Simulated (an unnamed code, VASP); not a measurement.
# Cross-check of InSe between VASP and the unnamed code, part 2 of 2

Wanted: the spread between two codes on one cell, functional and k mesh. The cell is taken from a series of runs on this material, whose earlier steps may have relaxed, scaled, displaced or heated it; both programs get it as it stands.

VASP 6.6.1 and the unnamed code.

So far: Set-up; VASP: G0W0 gap, LDA.

**3. The unnamed code: G0W0 gap, LDA**

Level of this step: the unnamed code beside VASP: G0W0 on Kohn-Sham DFT, plane waves, LDA (unnamed code).

The unnamed code runs on its default PAW (the set named soft_2) files.

The same cell, functional (in two slightly different forms) and mesh now go to the unnamed code, which takes its cutoff from its data sets.

Contents of input.yaml:

```yaml
crystal:
  lattice:
    - [2.0, 1.1547005384, 8.44]
    - [-2.0, 1.1547005384, 8.44]
    - [0.0, -2.3094010768, 8.44]
  atoms:
    - { symbol: In, position: [0.0, 0.0, 0.0] }
    - { symbol: In, position: [0.1114, 0.1114, 0.1114] }
    - { symbol: Se, position: [0.6165, 0.6165, 0.6165] }
    - { symbol: Se, position: [0.8281, 0.8281, 0.8281] }
kpoints:
  mp_grid: { grid: [4, 4, 4] }
hamiltonian:
  xc: lda
scf:
  occupations: { method: fixed }
gw:
  n_empty_bands: 349
  ecut_chi: 120
  qp_bands: [v2, c2]
  qp_kpoints: band_edges
  screening: { model: contour_deformation }
```

Run with:

```console
$ dft run input.yaml --threads 3 --pin off --max-ram 92160MiB --backend cuda --devices 1 --max-vram 13GiB --events-out ev --progress --plain --runs-dir out
```

Numbers of over 12 decimals in the logs are rounded to 6 here.

The program printed:

```text
GPUs: using 1 of 1 available (devices: 1).
Engine: dft, x86_64-unknown-linux-gnu
Pseudopotentials: kind: paw
Pseudopotential: In, paw, valence charge 13, recommended cutoff 420 eV (normal), In.paw
Pseudopotential: Se, paw, valence charge 16, recommended cutoff 420 eV (normal), Se.paw
Functional definition: SPW92
  exchange = slater_x
  correlation = pw_c
device memory: the entry about to start is reckoned to put 4.2 GiB on a device that reports 39.8 GiB free (of which the cap on the GPU budget leaves the run 13.0 GiB)
GPU FFT provider: cuFFT
GPU libraries: cuBLAS 13.8.2, cuFFT 12.4.0, cuSOLVER 12.3.4
Crystal: 4 atoms, lattice volume = 116.948 Å³
Basis set: ecut = 420 eV, 2309 PW (Γ)
Bands: 35, of which v1, the nominal top of the filled ones, is band 29 counted from 1 (28 counted from 0)
Symmetry: 6 space group operations
Space group: R3m (ITA 160), of the structure as read, at distance tolerance 4.9e-5 Å
k-points: 13 of 64 (time reversal used)
Non-local potential: In, projectors of the file, l = 0: 2, l = 1: 2, l = 2: 2, l = 3: 2
Non-local potential: Se, projectors of the file, l = 0: 2, l = 1: 2, l = 2: 3, l = 3: 1
PAW form: soft (Blöchl's): semilocal exchange-correlation on the pseudo side does not see the compensation charge
PAW frozen core: In, regenerated for the run's functional, and the local potential with it (the file was generated under x = pbe(κ = 0.804, μ = 0.219515), c = pbe(β = 0.066725))
PAW frozen core: Se, regenerated for the run's functional, and the local potential with it (the file was generated under x = pbe(κ = 0.804, μ = 0.219515), c = pbe(β = 0.066725))
PAW one-centre angular grid: In, 590 points (default); XC on 64 Gauss nodes
PAW one-centre angular grid: Se, 590 points (default); XC on 64 Gauss nodes
Initial density: superposition of atomic densities (neutral atoms: chi_scale 0, normalization atom), corrected by the library's trained network
Initial wavefunctions: pseudopotential atomic-orbital guess
GPU buffer pool allocated for 216000 grid points (all kernels)
GPU transforms: local potential and band sums: pruned to the plane-wave sphere, on 60×60×60
Functional: x = slater, c = lda
SCF iter   1: F=—  HF=-21682.652605 eV  |F-HF|=—  |Δ(HF+E_count)|=         —  Δρ=6.47e-3  dr2=4.56e-2  ethr=1.77e-3  ⟨swp⟩=4.9  Hψ=1668  notcnv=0  defer=52
preconditioner: auto → Resta (q_TF=auto, 2.427 Å⁻¹)  ε∞=3.3  [insulator: Δε(μ)=0.198 eV  Ē_g=13.855 eV  n_scr=30 (ndim 8)  ℏωp=21.2 eV  f_vac=0.087  ε∞_Penn≈3.3]
SCF iter   2: F=—  HF=-21682.640770 eV  |F-HF|=—  |Δ(HF+E_count)|=   1.18e-2  Δρ=2.67e-3  dr2=4.37e-3  ethr=7.86e-5  ⟨swp⟩=3.0  Hψ=832  notcnv=0  defer=52
SCF iter   3: F=—  HF=-21682.639814 eV  |F-HF|=—  |Δ(HF+E_count)|=   9.55e-4  Δρ=8.29e-4  dr2=6.41e-4  ethr=7.53e-6  ⟨swp⟩=2.0  Hψ=711  notcnv=0  defer=52
SCF iter   4: F=—  HF=-21682.639721 eV  |F-HF|=—  |Δ(HF+E_count)|=   9.36e-5  Δρ=2.34e-4  dr2=5.86e-5  ethr=1.11e-6  ⟨swp⟩=2.0  Hψ=501  notcnv=0  defer=52
SCF iter   5: F=—  HF=-21682.639720 eV  |F-HF|=—  |Δ(HF+E_count)|=   7.49e-7  Δρ=4.24e-5  dr2=2.19e-6  ethr=1.01e-7  ⟨swp⟩=2.2  Hψ=540  notcnv=0  defer=17
SCF iter   6: F=—  HF=-21682.639721 eV  |F-HF|=—  |Δ(HF+E_count)|=   7.43e-7  Δρ=7.81e-6  dr2=1.06e-7  ethr=3.77e-9  ⟨swp⟩=2.1  Hψ=542  notcnv=0  defer=17
SCF iter   7: F=-21682.639721 eV  HF=-21682.639721 eV  |F-HF|=1.62e-9  |Δ(HF+E_count)|=   2.81e-8  Δρ=2.32e-6  dr2=8.77e-9  ethr=1.72e-10  ⟨swp⟩=8.2  Hψ=1582  notcnv=0
SCF 1 converged in 7 iterations: F = -21682.639721 eV  dr2 = 8.77e-9
  greatest PAW one-centre occupation: 1.000 electrons in one spin orbital (limit 2), on the Se atom at site 3 (counted from 0), in its partial waves of l = 2
device memory: the entry about to start is reckoned to put 5.6 GiB on a device that reports 40.2 GiB free (of which the cap on the GPU budget leaves the run 13.0 GiB)
NSCF: frozen V_eff on 13 k-points
the band table was solved once the SCF had ended and its energy, with any forces and stress, was formed, with the checks that follow a solve (1777 applications of the Hamiltonian). They found nothing against the state; the energy, forces and stress were not computed again (output.eigenvalues in the input reference)
device memory: the entry about to start is reckoned to put 5.6 GiB on a device that reports 38.6 GiB free (of which the cap on the GPU budget leaves the run 13.0 GiB)
NSCF: frozen V_eff on 13 k-points
G₀W₀ screening: q 1/13
[... further progress lines ...]
device memory: the entry about to start is reckoned to put 1.3 GiB on a device that reports 42.9 GiB free (of which the cap on the GPU budget leaves the run 13.0 GiB)
NSCF: frozen V_eff on 1 k-points
device memory: the entry about to start is reckoned to put 1.3 GiB on a device that reports 42.9 GiB free (of which the cap on the GPU budget leaves the run 13.0 GiB)
NSCF: frozen V_eff on 1 k-points
device memory: the entry about to start is reckoned to put 1.3 GiB on a device that reports 42.9 GiB free (of which the cap on the GPU budget leaves the run 13.0 GiB)
NSCF: frozen V_eff on 1 k-points
SCF converged after 7 iterations
Free energy (F): -21682.639721 eV
Harris-Foulkes:  -21682.639721 eV  (|F-HF|=1.62e-9)
Internal energy: -21682.639721 eV  (E = F + TS)
E sigma→0 (E₀):  -21682.639721 eV
Fermi energy:    6.976160 eV
--- Per-component energies (eV) ---
  E_band       = -933.758037
  E_kinetic    = 725.536990
  E_local      = -7942.004953  (includes V_loc(G=0)·N_el)
  E_nonlocal   = -437.822871
  E_hartree    = 3649.620878
  E_xc         = -633.509513
  E_vxc        = -398.253274  (∫ρ·V_xc dr)
  E_paw        = -11685.259048  (= ΣΔE_a)
  E_vpaw       = -180.459245  (= ΣTr[D̂ρ^β])
  E_aug_tail   = -0.001186  (compensation charges beyond the density's cutoff)
  E_ewald      = -5364.203816
  E_core_change = 5.003797  (= ΣΔE_core)
  E_smearing   = -0.000000  (= −TS)
  E_closure    = -0.000000  (closes the sum)
  Σ components = -21682.639721   (vs F -21682.639721, Δ=0.00e0)
--- Band table (eV; the first three rows and the last of 13) ---
  k-point 0: bands = [... 25 lower, 5.6890, 5.6890, 5.7818, 5.7818, 8.5323, 8.8861, 11.2802, 11.2802, ... 2 higher]
  k-point 1: bands = [... 25 lower, 4.9272, 5.0890, 5.2273, 5.9494, 8.8605, 9.0448, 10.8988, 11.0952, ... 2 higher]
  k-point 2: bands = [... 25 lower, 4.5631, 4.6393, 4.7407, 5.2770, 8.0633, 8.8099, 10.4908, 10.8559, ... 2 higher]
  k-point 12: bands = [... 25 lower, 5.6188, 5.8588, 5.8588, 6.9762, 7.1864, 8.9602, 11.1954, 11.1954, ... 2 higher]
--- G₀W₀: contour deformation, 8 samples at zero and on the imaginary axis and 1 off it, 64 q-points, 349 empty bands' worth ---
  eigenvalues of the whole cell's RPA ε∞ on this k-mesh (on a slab, of 1 + 4πα/V) = 11.2052, 11.2052, 309.2547; static W/v taken at q = 0 is 0.041237
  bands read: the sum over 378 bands ends inside a degenerate multiplet in 1 slot, whose members it reads at an even weight; the widest, k=0: bands 378 to 379 (counted from 1) at 1/2 each
  gw.qp_kpoints: band_edges: 8 of 13 stored k-points solved, in 1 pass; an edge of the gap read off the rows below is read off those points alone
    valence top: of the k-points left out ik 8 came nearest to being solved in a further pass, in band 29 (counted from 1, as in the quasiparticle table): it holds the edge there only if its correction is more favourable than any solved in that band by at least 0.733 eV; those differ by 0.073 eV
    conduction bottom: of the k-points left out ik 7 came nearest to being solved in a further pass, in band 30 (counted from 1, as in the quasiparticle table): it holds the edge there only if its correction is more favourable than any solved in that band by at least 0.752 eV; those differ by 0.144 eV
  `?` marks the rows in doubt; gw_qp.tsv's column doubts and the gw_qp event give each row's grounds
    ik  band        ε_KS         Σx   Σc(E_QP)       V_xc       Z   E_QP_lin       E_QP  E_QP is
     0    28      5.7818   -18.1300     1.8378   -15.9839  0.6856     5.4312     5.4735  root
     0    29      5.7818   -18.1300     1.8378   -15.9839  0.6856     5.4312     5.4735  root
     0    30      8.5323   -10.8283    -3.8845   -15.0594  0.6901     8.9325     8.8789  root ?
     0    31      8.8861    -8.4863    -4.1516   -13.0214  0.7082     9.3202     9.2696  root ?
     1    28      5.2273   -17.6080     1.9610   -15.3221  0.6813     4.8567     4.9025  root
     1    29      5.9494   -15.6934     1.3479   -14.0515  0.6872     5.6156     5.6554  root
     1    30      8.8605    -8.2918    -3.9756   -12.5926  0.7143     9.2323     9.1857  root
     1    31      9.0448    -9.6114    -4.0529   -14.0257  0.7020     9.4601     9.4063  root ?
     2    28      4.7407   -17.2094     2.1106   -14.7605  0.6746     4.3546     4.4024  root ?
     2    29      5.2770   -15.4180     1.4885   -13.6228  0.6868     4.9281     4.9703  root
     2    30      8.0633    -8.0129    -3.6117   -11.8803  0.7217     8.3510     8.3190  root
     2    31      8.8099    -9.7536    -4.0393   -14.1358  0.6970     9.2052     9.1528  root ?
     3    28      5.3283   -17.8332     1.9447   -15.5642  0.6823     4.9589     5.0040  root
     3    29      6.1670   -15.8552     1.2294   -14.3400  0.6932     5.8435     5.8812  root
     3    30      8.6504    -9.7447    -3.8742   -13.9894  0.7126     9.0739     9.0209  root ?
     3    31      9.0808    -8.0870    -4.0543   -12.4540  0.7088     9.4382     9.3936  root
     6    28      4.9309   -17.6331     2.0785   -15.2145  0.6783     4.5428     4.5908  root ?
     6    29      5.4429   -15.1059     1.3275   -13.4725  0.6929     5.0952     5.1369  root
     6    30      7.9966    -9.0862    -3.7074   -13.1210  0.7210     8.3706     8.3240  root
     6    31      8.8537    -8.8390    -3.8729   -12.9800  0.6985     9.1576     9.1218  root
     9    28      4.8610   -17.5105     2.0972   -15.0732  0.6768     4.4729     4.5210  root ?
     9    29      5.2695   -14.8334     1.3556   -13.1782  0.6883     4.9290     4.9699  root
     9    30      8.3189    -9.1093    -3.8289   -13.2626  0.7126     8.6902     8.6433  root
     9    31      8.5159    -8.7606    -3.7084   -12.7299  0.7082     8.8106     8.7768  root
    10    28      5.3578   -17.8788     1.9364   -15.6185  0.6828     4.9888     5.0339  root
    10    29      6.3921   -16.0311     1.1430   -14.6145  0.6960     6.0836     6.1184  root
    10    30      8.7456   -10.5074    -3.9169   -14.8243  0.7074     9.2003     9.1455  root ?
    10    31      9.2969    -7.6761    -4.1147   -12.0859  0.7057     9.6330     9.5920  root
    12    28      5.8588   -18.2772     1.8178   -16.1541  0.6866     5.5120     5.5534  root
    12    29      6.9762   -15.9842     0.6767   -15.0719  0.7034     6.7141     6.7406  root
    12    30      7.1864   -10.5971    -3.2591   -14.2244  0.7227     7.6063     7.5546  root ?
    12    31      8.9602    -8.2937    -4.2778   -12.9748  0.7131     9.4190     9.3635  root ?
```

The job ended after 34 s (1 × NVIDIA H100 80GB HBM3 (shared by up to 6 runs) with 3 threads of AMD EPYC 7R13 (Zen 3), shared host; peak memory 1.6 GiB).

**4. Differences**

Known differences besides the potentials themselves: the two LDA forms differ slightly; fixed occupations in the unnamed code, narrow Gaussian smearing in VASP; the data sets hold 58 valence electrons in the unnamed code (on its default PAW (the set named soft_2) files) and 38 in VASP; the cutoff is 420 eV in the unnamed code and 300 eV in VASP; VASP's log shows a relativistic correction to its local exchange, the unnamed code's none; the unnamed code integrates over frequency by contour deformation, VASP on a grid of NOMEGA points; the unnamed code's G0W0 levels solve the quasiparticle equation, VASP's are linearised. Total energies have different zeros and are not compared.

Both answers:

```tsv
quantity	unnamed code	VASP	difference
G0W0 gap on the mesh (eV)	0.81	0.96	-0.14
Kohn-Sham gap under it (eV)	0.21	0.22	-0.01
```

VASP's log warns that its frequency grid doesn't suit quasiparticle energies on this mesh.

**5. Outcome**

```yaml
difference_in_g0w0_gap_on_the_mesh_g0w0_gap_lda: -0.14 eV
```

What this shows: The difference in G0W0 gap on the mesh is -0.14 eV (G0W0 gap, LDA). The data sets hold unlike numbers of valence electrons (58 in the unnamed code and 38 in VASP), so part of the differences comes from the potentials. Such differences can come from data sets, numerical settings and the points named under the comparisons, not from the functional's error against experiment.

**Rerun on a finer frequency grid**

The run discussed here is shown in an earlier part, not in this one.

The log of VASP's G0W0 run flags a fault:

```text
 -----------------------------------------------------------------------------
|                                                                             |
|           W    W    AA    RRRRR   N    N  II  N    N   GGGG   !!!           |
|           W    W   A  A   R    R  NN   N  II  NN   N  G    G  !!!           |
|           W    W  A    A  R    R  N N  N  II  N N  N  G       !!!           |
|           W WW W  AAAAAA  RRRRR   N  N N  II  N  N N  G  GGG   !            |
|           WW  WW  A    A  R   R   N   NN  II  N   NN  G    G                |
|           W    W  A    A  R    R  N    N  II  N    N   GGGG   !!!           |
|                                                                             |
|     Automatic setting of frequency mesh for GW failed. Frequency mesh       |
|     properly not suitable for determining QP energies. Consider             |
|     increasing number of kpoints.                                           |
|                                                                             |
 -----------------------------------------------------------------------------
```

NOMEGA = 64 has to cover frequencies up to 140 eV, and near 10 eV its points are 0.65 eV apart. Its first step, 0.17 eV, is too large beside a starting gap of 0.22 eV. The warning suggests more k points, but the grid itself can be refined on the same mesh. A coarse grid also brings a wide broadening, because the default CSHIFT goes as OMEGAMAX/NOMEGA, and that shifts the quasiparticle levels.

The rerun takes more frequencies, sets the end of the grid's dense part (OMEGAMAX), and fixes CSHIFT so that grid and broadening can be tested one at a time. After a fresh ground state and empty bands, the GW step runs with these changes:

```diff
-NOMEGA = 64
+NOMEGA = 384
+MAXMEM = 1400
+OMEGAMAX = 30
+CSHIFT = 0.2
```

MAXMEM only caps each rank's memory. The series that tests it:

| run | NOMEGA | OMEGAMAX (eV) | CSHIFT (eV) | spacing near 10 eV (eV) | grid warning | gap (eV) |
| --- | --- | --- | --- | --- | --- | --- |
| first run | 64 | default | default | 0.65 | yes | 0.958 |
| the same again | 64 | default | default | 0.65 | yes | 0.958 |
| test | 192 | 30 | 0.4 | 0.12 | yes | 0.985 |
| test | 192 | 30 | 0.2 | 0.12 | yes | 0.958 |
| rerun | 384 | 30 | 0.2 | 0.08 | no | 0.956 |

Doubling the grid from 192 to 384 points moves the gap by 2 meV, and the warning is gone. Halving the broadening from 0.4 to 0.2 eV moves it by 27 meV. That leaves about 0.03 eV of doubt from the frequency integration. The first run was on 8 MPI ranks of AMD EPYC 9R45 (Zen 5), shared host. The new runs used another build of VASP 6.6.1, on 16 MPI ranks of AMD EPYC (Zen 4) in a virtual machine, shared host.

The gap goes from 0.958 to 0.956 eV. So the coarse grid happened to matter little here, which only the rerun could show. Convergence in the bands, the response cutoff and the k mesh is a separate matter, which this test doesn't settle.

Beside the unnamed code, whose run is unchanged:

| quantity (eV) | unnamed code | VASP, first | VASP, rerun | difference, first | difference, rerun |
| --- | --- | --- | --- | --- | --- |
| G0W0 gap | 0.81 | 0.96 | 0.96 | -0.14 | -0.14 |

The two programs' G0W0 gaps were 0.14 eV apart, and now are 0.14 eV apart. Mending VASP's frequency grid hardly changes that.

[Lines on the potential files, build, host, timing and source positions are cut from VASP's logs without a mark.]

[Logs are printed without paths, hosts, clocks, repeated set-up lines and the standing remarks that a program may print on its own settings, such as how far it seeks lower states.]

[Hosts, paths, dates, database ids (printed as entryN), source tags and the programs' standing remarks are cut or masked in the printed files.]
